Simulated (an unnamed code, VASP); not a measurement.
# Bi2Se3 (Paraguanajuatite): VASP beside the unnamed code, part 2 of 2

Wanted: the spread between two codes on one cell, functional and k mesh.  Valence electrons are named where the data sets of a main pair hold unlike numbers.

VASP 6.6.1 and the unnamed code.

So far: Set-up; the unnamed code: relaxation of cell and atoms, PBEsol.

### Step 3. VASP: relaxation of cell and atoms, PBEsol

Level of this step: PBEsol; plane waves and PAW (Bi_d, Se) (VASP).

The same cell, functional, mesh and smearing now go to VASP, with its own data sets.

Lines of VASP's logs that name or quote its potential files are left out.

File INCAR:

```
SYSTEM = Bi2Se3
PREC = Accurate
ENCUT = 400
EDIFF = 1E-06
NELM = 100
ISMEAR = 0
SIGMA = 0.05
LREAL = .FALSE.
ALGO = Normal
GGA = PS
NBANDS = 30
LORBIT = 11
LWAVE = .FALSE.
LCHARG = .FALSE.
KPAR = 4
IBRION = 2
NSW = 60
ISIF = 3
EDIFFG = -0.01
```

File POSCAR:

```
Bi2Se3
1.0
    2.0715000000      1.1959810826      9.5453333333
   -2.0715000000      1.1959810826      9.5453333333
    0.0000000000     -2.3919621653      9.5453333333
Bi Se
2 3
Direct
    0.4008000000      0.4008000000      0.4008000000
    0.5992000000      0.5992000000      0.5992000000
    0.0000000000      0.0000000000      0.0000000000
    0.2117000000      0.2117000000      0.2117000000
    0.7883000000      0.7883000000      0.7883000000
```

File KPOINTS:

```
Automatic mesh
0
Gamma
6 6 6
0 0 0
```

PAW data sets: Bi_d and Se (PBE family, release 64).

Launch:

```console
$ mpirun -np 4 vasp_std
```

Some long numbers in the logs are rounded to 6 decimals here.

Output:

```text
[banner, memory and clock lines left out]
running    4 mpi-ranks, on    1 nodes
 distrk:  each k-point on    1 cores,    4 groups
 distr:  one band on    1 cores,    1 groups

 POSCAR found type information on POSCAR BiSe
 POSCAR found :  2 types and       5 ions
|                                                                             |
|               ----> ADVICE to this user running VASP <----                  |
|                                                                             |
|     You enforced a specific xc type in the INCAR file but a different       |
|     [... a line on the potential file left out ...]
|     I HOPE YOU KNOW WHAT YOU ARE DOING!                                     |
|                                                                             |

 LDA part: xc-table for (Slater+PW92), standard interpolation
 POSCAR, INCAR and KPOINTS ok, starting setup
 FFT: planning ... GRIDC
 FFT: planning ... GRID_SOFT
 FFT: planning ... GRID
 WAVECAR not read
 entering main loop
       N       E                     dE             d eps       ncg     rms          rms(c)
DAV:   1     0.423974404950E+03    0.42397E+03   -0.20080E+04  1920   0.138E+03
DAV:   2     0.263223653595E+02   -0.39765E+03   -0.38398E+03  2062   0.382E+02
DAV:   3    -0.208521715104E+02   -0.47175E+02   -0.45321E+02  2530   0.145E+02
[... 5 lines left out ...]
DAV:   9    -0.220460320106E+02    0.57348E-03   -0.23115E-03  2424   0.447E-01    0.116E-01
DAV:  10    -0.220461056975E+02   -0.73687E-04   -0.12464E-03  2168   0.182E-01    0.479E-02
DAV:  11    -0.220461310652E+02   -0.25368E-04   -0.14792E-04  2332   0.726E-02    0.291E-02
DAV:  12    -0.220461428572E+02   -0.11792E-04   -0.31153E-05  2128   0.284E-02    0.768E-03
DAV:  13    -0.220461432148E+02   -0.35760E-06   -0.38882E-06  1840   0.180E-02
   1 F= -.22046143E+02 E0= -.22046125E+02  d E =-.220461E+02
[...]
2 F= -.22050578E+02 E0= -.22050549E+02  d E =-.443479E-02
[...]
3 F= -.22050932E+02 E0= -.22050897E+02  d E =-.478840E-02
[...]
4 F= -.22051339E+02 E0= -.22051300E+02  d E =-.407351E-03
 trial-energy change:   -0.000407  1 .order   -0.000406   -0.001980    0.001168
 step:   0.6763(harm=  0.6763)  dis= 0.00345  next Energy=   -22.051554 (dE=-0.623E-03)
 bond charge predicted
       N       E                     dE             d eps       ncg     rms          rms(c)
DAV:   1    -0.220521646771E+02   -0.82564E-03   -0.84597E-02  2904   0.205E+00    0.150E-01
DAV:   2    -0.220516634376E+02    0.50124E-03   -0.23402E-03  2404   0.466E-01    0.634E-02
DAV:   3    -0.220515492956E+02    0.11414E-03   -0.55090E-04  2548   0.245E-01    0.106E-02
DAV:   4    -0.220515523255E+02   -0.30299E-05   -0.26659E-05  2478   0.348E-02    0.692E-03
DAV:   5    -0.220515537499E+02   -0.14244E-05   -0.88840E-07  1224   0.832E-03    0.325E-03
DAV:   6    -0.220515548118E+02   -0.10619E-05   -0.92575E-07  1098   0.638E-03    0.854E-04
DAV:   7    -0.220515548179E+02   -0.61509E-08   -0.19131E-07  1044   0.460E-03
   5 F= -.22051555E+02 E0= -.22051518E+02  d E =-.623206E-03
 curvature:  -0.43 expect dE=-0.719E-05 dE for cont linesearch -0.564E-09
 trial: gam= 0.00511 g(F)=  0.131E-04 g(S)=  0.361E-05 ort = 0.175E-05 (trialstep = 0.996E+00)
 search vector abs. value=  0.168E-04
 reached required accuracy - stopping structural energy minimisation
```

From OUTCAR (step 3):

```text
ion  position               nearest neighbor table
   1  0.401  0.401  0.401-   5 2.85   5 2.85   5 2.85   3 3.07   3 3.07   3 3.07
   2  0.599  0.599  0.599-   4 2.85   4 2.85   4 2.85   3 3.07   3 3.07   3 3.07
   3  0.000  0.000  0.000-   2 3.07   2 3.07   1 3.07   1 3.07   2 3.07   1 3.07
   4  0.212  0.212  0.212-   2 2.85   2 2.85   2 2.85
   5  0.788  0.788  0.788-   1 2.85   1 2.85   1 2.85

  LATTYP: Found a trigonal (rhomboedric) cell.
 ALAT       =     9.8404710987
 COS(alpha) =     0.9113725833

 Subroutine GETGRP returns: Found 12 space group operations
 (whereof 12 operations were pure point group operations)

The static configuration has the point symmetry D_3d.

 Found     32 irreducible k-points:

   k-points           NKPTS =     32   k-points in BZ     NKDIM =     32   number of bands    NBANDS=     30

   dimension x,y,z NGX =    64 NGY =   64 NGZ =   64
   dimension x,y,z NGXF=   128 NGYF=  128 NGZF=  128

   ENCUT  =  400.0 eV  29.40 Ry    5.42 a.u.  16.05 16.05 16.05*2*pi/ulx,y,z

   NELECT =      48.0000    total number of electrons

 k-points in reciprocal lattice and weights: Automatic mesh
   0.00000000  0.00000000  0.00000000       0.005
   0.16666667  0.00000000 -0.00000000       0.028
   0.33333333 -0.00000000 -0.00000000       0.028
   0.50000000  0.00000000 -0.00000000       0.014
   0.16666667  0.16666667 -0.00000000       0.028
   0.33333333  0.16666667 -0.00000000       0.056
   0.50000000  0.16666667 -0.00000000       0.056
  -0.33333333  0.16666667  0.00000000       0.056
  -0.16666667  0.16666667  0.00000000       0.028
[...]
-0.33333333  0.50000000  0.33333333       0.028
   0.50000000  0.50000000  0.50000000       0.005

 average (electrostatic) potential at core
       1-106.0064       2-106.0064       3 -52.9404       4 -53.0304       5 -53.0304

 E-fermi :   5.0143

 k-point     1 :       0.0000    0.0000    0.0000
  band No.  band energies     occupation
    ...
     20       3.1010      2.00000
     21       3.1010      2.00000
     22       3.7224      2.00000
     23       3.7224      2.00000
     24       4.9583      1.88721
     25       5.0704      0.11279
     26       6.2711      0.00000
     27       6.2711      0.00000
     28       7.0404      0.00000
     29       7.6557      0.00000
    ...

 k-point     2 :       0.1667    0.0000   -0.0000
  band No.  band energies     occupation
    ...
     20       3.0089      2.00000
     21       3.5969      2.00000
     22       3.6110      2.00000
     23       3.8198      2.00000
     24       4.2522      2.00000
     25       6.2780      0.00000
     26       6.6642      0.00000
     27       6.9702      0.00000
     28       7.1162      0.00000
     29       7.6789      0.00000
    ...

 k-point     3 :       0.3333   -0.0000   -0.0000
  band No.  band energies     occupation
    ...
     20       2.2285      2.00000
     21       2.4578      2.00000
     22       3.4347      2.00000
     23       3.6959      2.00000
     24       4.3646      2.00000
     25       5.9081      0.00000
     26       6.9342      0.00000
     27       7.2411      0.00000
     28       7.9780      0.00000
     29       8.6188      0.00000
    ...

  Total        0.0042853      0.0042853     -0.0183737      0.0000000      0.0000000      0.0000000
  in kB        0.0488448      0.0488448     -0.2094287      0.0000000      0.0000000      0.0000000
  external PRESSURE =      -0.0372463 kB  Pullay stress =       0.0000000 kB

  energy-cutoff  :      400.00
  volume of cell :      140.56
      direct lattice vectors                 reciprocal lattice vectors
     2.064629984  1.192014677  9.519089591     0.242174144  0.139819307  0.035017354
    -2.064629984  1.192014677  9.519089591    -0.242174144  0.139819307  0.035017354
     0.000000000 -2.384029354  9.519089591     0.000000000 -0.279638615  0.035017354

 POSITION                                       TOTAL-FORCE (eV/Angst)
 -----------------------------------------------------------------------------------
      0.00000     -0.00000     11.42963         0.000000     -0.000000      0.007023
      0.00000     -0.00000     17.12764         0.000000      0.000000     -0.007023
      0.00000      0.00000      0.00000         0.000000     -0.000000     -0.000000
      0.00000     -0.00000      6.03604         0.000000      0.000000     -0.009307
      0.00000     -0.00000     22.52123         0.000000     -0.000000      0.009307
 -----------------------------------------------------------------------------------
    total drift:                                0.000000      0.000000     -0.000000

  FREE ENERGIE OF THE ION-ELECTRON SYSTEM (eV)
  ---------------------------------------------------
  free  energy   TOTEN  =       -22.0515548179 eV

  energy  without entropy=      -22.0514805316  energy(sigma->0) =      -22.05151767

 reached required accuracy - stopping structural energy minimisation

 total charge
# of ion       s       p       d       tot
------------------------------------------
    1        1.610   1.074   9.963  12.648
    2        1.610   1.074   9.963  12.648
    3        1.475   2.310   0.023   3.808
    4        1.494   2.248   0.023   3.765
    5        1.494   2.248   0.023   3.765
--------------------------------------------------
tot          7.682   8.955  19.996  36.633

[... 3 further parts left out ...]
```

CONTCAR:

```
Bi2Se3
   1.00000000000000
     2.0646299842794864    1.1920146771745570    9.5190895911740814
    -2.0646299842794864    1.1920146771745570    9.5190895911740814
     0.0000000000000000   -2.3840293544485065    9.5190895911740476
  Bi              Se
     2     3
Direct
     0.4002354386393455    0.4002354386393455    0.4002354386393455
     0.5997645613606545    0.5997645613606545    0.5997645613606545
     0.0000000000000000    0.0000000000000000    0.0000000000000000
     0.2113660862864532    0.2113660862864532    0.2113660862864532
     0.7886339137135469    0.7886339137135469    0.7886339137135469
```

The gap is read on the k-mesh alone, so it is an upper bound where the band edges lie off the mesh. The bonds form layers, held to each other by dispersion, which PBEsol lacks, so the spacing between them is unreliable. The PAW data sets were made with PBE, which is usual practice but a small mismatch for other functionals. The run keeps the 12 symmetry operations of its start, so it cannot find a distortion of lower symmetry.

### Step 4. Differences

Known differences besides the potentials themselves: both relaxations stop at a tolerance, which leaves soft axes loose, and VASP keeps its plane-wave basis; the data sets hold 78 valence electrons in the unnamed code (on its default PAW (the set named soft_2) files) and 48 in VASP; the cutoff is 420 eV in the unnamed code and 400 eV in VASP; the unnamed code makes its cores anew for this functional, VASP keeps those of its PBE data sets; VASP leaves aspherical gradient terms in its spheres out (LASPH is not set), the unnamed code keeps them; the unnamed code adds a Pulay correction to the stress that steers its cell, VASP none. Total energies have different zeros and are not compared.

Both answers:

```csv
quantity,unnamed code,VASP,difference
volume (Å³),140.50,140.56,-0.05 %
"edge a after relaxation, in the typed setting (Å)",9.809,9.813,-0.04 %
```

The walks stopped with 0.00 GPa left in the unnamed code and 0.00 GPa in VASP; each walk ends within a tolerance, so the volume difference is uncertain by about these residues over the bulk modulus, most in soft cells.

### Step 5. VASP: zone-centre phonons, PBEsol

Second derivatives magnify differences that forces hide, and they need a tight electronic threshold.

File INCAR:

```
SYSTEM = Bi2Se3
PREC = Accurate
ENCUT = 400
EDIFF = 1E-08
NELM = 100
ISMEAR = 1
SIGMA = 0.2
LREAL = .FALSE.
ALGO = Normal
GGA = PS
NBANDS = 30
LORBIT = 11
LWAVE = .FALSE.
LCHARG = .FALSE.
KPAR = 4
IBRION = 8
ISIF = 2
```

File POSCAR:

```
Bi2Se3
1.0
    2.0646299843      1.1920146772      9.5190895912
   -2.0646299843      1.1920146772      9.5190895912
    0.0000000000     -2.3840293544      9.5190895912
Bi Se
2 3
Direct
    0.4002354386      0.4002354386      0.4002354386
    0.5997645614      0.5997645614      0.5997645614
    0.0000000000      0.0000000000      0.0000000000
    0.2113660863      0.2113660863      0.2113660863
    0.7886339137      0.7886339137      0.7886339137
```

File KPOINTS:

```
Automatic mesh
0
Gamma
9 9 9
0 0 0
```

Launch:

```console
$ mpirun -np 4 vasp_std
```

Output:

```text
[banner, memory and clock lines left out]
running    4 mpi-ranks, on    1 nodes
[...]
[... a notice as in an earlier step ...]

 LDA part: xc-table for (Slater+PW92), standard interpolation
 POSCAR, INCAR and KPOINTS ok, starting setup
[...]
entering main loop
       N       E                     dE             d eps       ncg     rms          rms(c)
DAV:   1     0.423003929562E+03    0.42300E+03   -0.20077E+04  5108   0.138E+03
DAV:   2     0.259352206648E+02   -0.39707E+03   -0.38298E+03  5392   0.381E+02
DAV:   3    -0.208058615557E+02   -0.46741E+02   -0.44698E+02  6638   0.145E+02
DAV:   4    -0.227001162579E+02   -0.18943E+01   -0.18785E+01  5908   0.305E+01
[...]
DAV:  14    -0.220478637063E+02    0.52009E-07   -0.51740E-07  5694   0.432E-03    0.732E-04
DAV:  15    -0.220478636673E+02    0.38959E-07   -0.37145E-08  5058   0.120E-03    0.347E-04
DAV:  16    -0.220478636674E+02   -0.80945E-10   -0.99964E-09  3602   0.849E-04
   1 F= -.22047864E+02 E0= -.22048411E+02  d E =0.164165E-02
[...]
RMM:  10    -0.823086762152E-01    0.92670E-07    0.63246E-08 44226   0.916E-05    0.337E-06
RMM:  11    -0.823086881621E-01   -0.11947E-07   -0.26064E-08 45822   0.430E-05    0.165E-06
RMM:  12    -0.823086944437E-01   -0.62815E-08    0.14855E-08 40256   0.261E-05    0.560E-07
 first order change of Fermi-energy  -0.88008E-04
 force on displaced ion       4 direction 1 :  -3.935  -0.001  -0.001
 Linear response progress:
  Degree of freedom:   6/  6
       N       E                     dE             d eps       ncg     rms          rms(c)
RMM:   1    -0.104140113877E+00   -0.10414E+00    0.59255E-02 10863   0.115E+00
RMM:   2    -0.101173161088E+00    0.29670E-02   -0.31524E-03  8011   0.264E-01    0.611E-02
RMM:   3    -0.101163645316E+00    0.95158E-05   -0.33899E-04  8806   0.108E-01    0.310E-02
RMM:   4    -0.101184300834E+00   -0.20656E-04   -0.85751E-05  9676   0.471E-02    0.143E-02
[...]
RMM:  10    -0.101194615321E+00    0.49265E-07    0.94797E-08 10124   0.206E-04    0.260E-05
RMM:  11    -0.101194565148E+00    0.50173E-07   -0.14995E-07  9139   0.110E-04    0.749E-06
RMM:  12    -0.101194561252E+00    0.38958E-08   -0.97447E-08 10380   0.500E-05    0.354E-06
 first order change of Fermi-energy  -0.41666E+00
 force on displaced ion       4 direction 3 :   0.000  -0.000  -6.255
 Linear response finished
```

From OUTCAR (step 5):

```text
 POSITION                                       TOTAL-FORCE (eV/Angst)
 -----------------------------------------------------------------------------------
      0.00000      0.00000     11.42963         0.000000     -0.000000      0.031240
      0.00000      0.00000     17.12764         0.000000      0.000000     -0.031240
      0.00000      0.00000      0.00000         0.000000      0.000000      0.000000
      0.00000      0.00000      6.03604         0.000000     -0.000000      0.008647
      0.00000      0.00000     22.52123         0.000000      0.000000     -0.008647
 -----------------------------------------------------------------------------------
    total drift:                               -0.000000     -0.000000      0.000000

[... 1 further part left out ...]
```

Energies printed during the response cycles are not total energies of the cell.

### Step 6. The unnamed code: zone-centre phonons, PBEsol

The same cell, functional, mesh and smearing now go to the unnamed code, which takes its cutoff from its data sets.

The cell is taken from a series of VASP runs on this material, whose earlier steps may have relaxed, scaled or displaced it; both programs get it as it stands.

File input.yaml:

```yaml
crystal:
  lattice:
    - [2.0646299843, 1.1920146772, 9.5190895912]
    - [-2.0646299843, 1.1920146772, 9.5190895912]
    - [0.0, -2.3840293544, 9.5190895912]
  atoms:
    - { symbol: Bi, position: [0.4002354386, 0.4002354386, 0.4002354386] }
    - { symbol: Bi, position: [0.5997645614, 0.5997645614, 0.5997645614] }
    - { symbol: Se, position: [0.0, 0.0, 0.0] }
    - { symbol: Se, position: [0.2113660863, 0.2113660863, 0.2113660863] }
    - { symbol: Se, position: [0.7886339137, 0.7886339137, 0.7886339137] }
hamiltonian:
  xc: pbesol
  pseudopotentials: { kind: paw }
kpoints:
  mp_grid: { grid: [9, 9, 9] }
scf:
  occupations: { method: methfessel_paxton, width: 0.2 }
phonons:
  method: dfpt
  qpoints: [[0, 0, 0]]
```

Launch:

```console
$ dft run input.yaml --threads 4 --pin off --max-ram 9216MiB --backend cpu --events-out ev --progress --plain --runs-dir out
```

Output:

```text
[...]
Crystal: 5 atoms, lattice volume = 140.563 Å³
Basis set: ecut = 420 eV, 2731 PW (Γ), exchange–correlation on 144×144×144 points (8 copies of the dense FFT grid, shifted against one another)
Bands: 47, of which v1, the nominal top of the filled ones, is band 39 counted from 1 (38 counted from 0)
Symmetry: 12 space group operations
k-points: 205 of 729 (irreducible under 2 space group operations, time reversal used)
[...]
non-analytic LO–TO correction: not included (Born effective charges unavailable; polar crystals: no LO–TO splitting at Γ)
--- Phonons (arbitrary-q DFPT): 1 explicit q-point ---
  q = [0, 0, 0] (of the zone-centre solve; hermiticity 6.34e-6, symmetrization 2.35e-6): -0.00 -0.00 0.00 41.99 41.99 70.82 84.66 84.66 132.88 132.88 136.64 136.64 143.77 164.85 176.03
  sum rule: each row above includes the acoustic sum rule's correction from the zone centre's row sums; it moved no ω² by more than (0.37 cm⁻¹)²
[key lines of the parts left out:]
SCF converged after 11 iterations
Free energy (F): -40758.514991 eV
Fermi energy:    9.024846 eV
```

The job ended after 12 min (4 threads of Arm Neoverse V1, shared host; peak memory 4.8 GiB; 46 min of CPU time).

### Step 7. Side by side

What differs besides the data sets and the points named for the pairs above, as far as they apply: the data sets hold 78 valence electrons in the unnamed code (on its default PAW (the set named soft_2) files) and 48 in VASP. Total energies have different zeros and are not compared.

The two programs side by side:

```csv
quantity,unnamed code,VASP,difference
optical mode 1 to 2 (cm⁻¹),42.0,42.2,-0.2
optical mode 3 (cm⁻¹),70.8,71.0,-0.23 %
optical mode 4 to 5 (cm⁻¹),84.7,85.7,-1.18 %
optical mode 6 to 7 (cm⁻¹),132.9,133.2,-0.25 %
optical mode 8 to 9 (cm⁻¹),136.6,137.3,-0.48 %
optical mode 10 (cm⁻¹),143.8,143.9,-0.09 %
optical mode 11 (cm⁻¹),164.8,165.2,-0.20 %
optical mode 12 (cm⁻¹),176.0,176.4,-0.23 %
```

Modes are paired by rising frequency, not by their patterns, so a pair may set unlike modes beside each other; they are those without the splitting of longitudinal modes.

### Step 8. Summary of results

```json
{
  "difference in volume (relaxation of cell and atoms, PBEsol)": "-0.048 %",
  "r.m.s. difference of the optical zone-centre modes, each program's sorted by frequency (zone-centre phonons, PBEsol)": "0.54 cm⁻¹",
  "difference in optical mode 4 to 5 (zone-centre phonons, PBEsol)": "-1.2 %"
}
```

The difference in volume is -0.048 % (relaxation of cell and atoms, PBEsol), within the 1.2 % picked in this series as the mark of a large difference, as far as the stopping tolerances let one tell. The data sets hold unlike numbers of valence electrons (78 in the unnamed code and 48 in VASP), so part of the differences may come from the potentials. Among the rows given in per cent, the largest difference of the zone-centre phonons, PBEsol pair is in optical mode 4 to 5, -1.2 %. How closely two codes agree says nothing of how well the functional describes the real material.

### Correction: a metal's smearing on a cell with a gap

The input of VASP's phonon run in step 5 has Methfessel-Paxton smearing (ISMEAR = 1) with a width of 0.2 eV, which is meant for metals. Its occupations overshoot, going below zero and above one, so in a cell with a gap it can move charge between the band edges and put the Fermi level inside a band. That happened here, so the run was taken for a metal, although its levels hold a gap.

The rerun has a narrow Gaussian smearing. Changes to INCAR:

```diff
-ISMEAR = 1
+ISMEAR = 0
-SIGMA = 0.2
+SIGMA = 0.01
-KPAR = 4
+KPAR = 16
```

KPAR shares the k points among the ranks. Before and after:

| run | ISMEAR | SIGMA (eV) | gap (eV) |
| --- | --- | --- | --- |
| first run | 1 | 0.2 | 0.000 |
| test | 0 | 0.02 | 0.105 |
| rerun | 0 | 0.01 | 0.105 |

The modes in cm⁻¹, with imaginary ones negative and each column sorted, so that a row need not be the same vibration throughout:

| no. | first run | test | rerun | unnamed code, unchanged |
| --- | --- | --- | --- | --- |
| 1 | -0.1 | -0.1 | -0.1 | 0.0 |
| 2 | 0.0 | 0.0 | 0.0 | 0.0 |
| 3 | 0.0 | 0.0 | 0.0 | 0.0 |
| 4 | 42.2 | 42.2 | 42.2 | 42.0 |
| 5 | 42.2 | 42.2 | 42.2 | 42.0 |
| 6 | 71.0 | 70.9 | 70.9 | 70.8 |
| 7 | 85.7 | 85.7 | 85.7 | 84.7 |
| 8 | 85.7 | 85.7 | 85.7 | 84.7 |
| 9 | 133.2 | 133.2 | 133.2 | 132.9 |
| 10 | 133.2 | 133.2 | 133.2 | 132.9 |
| 11 | 137.3 | 137.3 | 137.3 | 136.6 |
| 12 | 137.3 | 137.3 | 137.3 | 136.6 |
| 13 | 143.9 | 143.6 | 143.6 | 143.8 |
| 14 | 165.2 | 163.9 | 163.9 | 164.8 |
| 15 | 176.4 | 176.3 | 176.3 | 176.0 |

The last step of the series changes these results by at most 0.001 eV, which is about how well the rerun is converged in this setting. The first run was on 4 MPI ranks of Intel Xeon 6975P-C (Granite Rapids), shared host. The new runs used another build of VASP 6.6.1, on 16 MPI ranks of AMD EPYC (Zen 3) in a virtual machine, shared host.

So the cell isn't a metal: with the narrow smearing the Fermi level lies in a gap of 0.105 eV. The new values replace the first ones. The other numbers above are still those of the first settings.

[Lines on the potential files, build, host, timing and source positions are cut from VASP's logs without a mark.]

[Logs are printed without paths, hosts, clocks, repeated set-up lines and the standing remarks that a program may print on its own settings, such as how far it seeks lower states.]

[Hosts, paths, dates, database ids (printed as entryN), source tags and the programs' standing remarks are cut or masked in the printed files.]

[VASP runs that did not converge can be left out without a line of their own.]
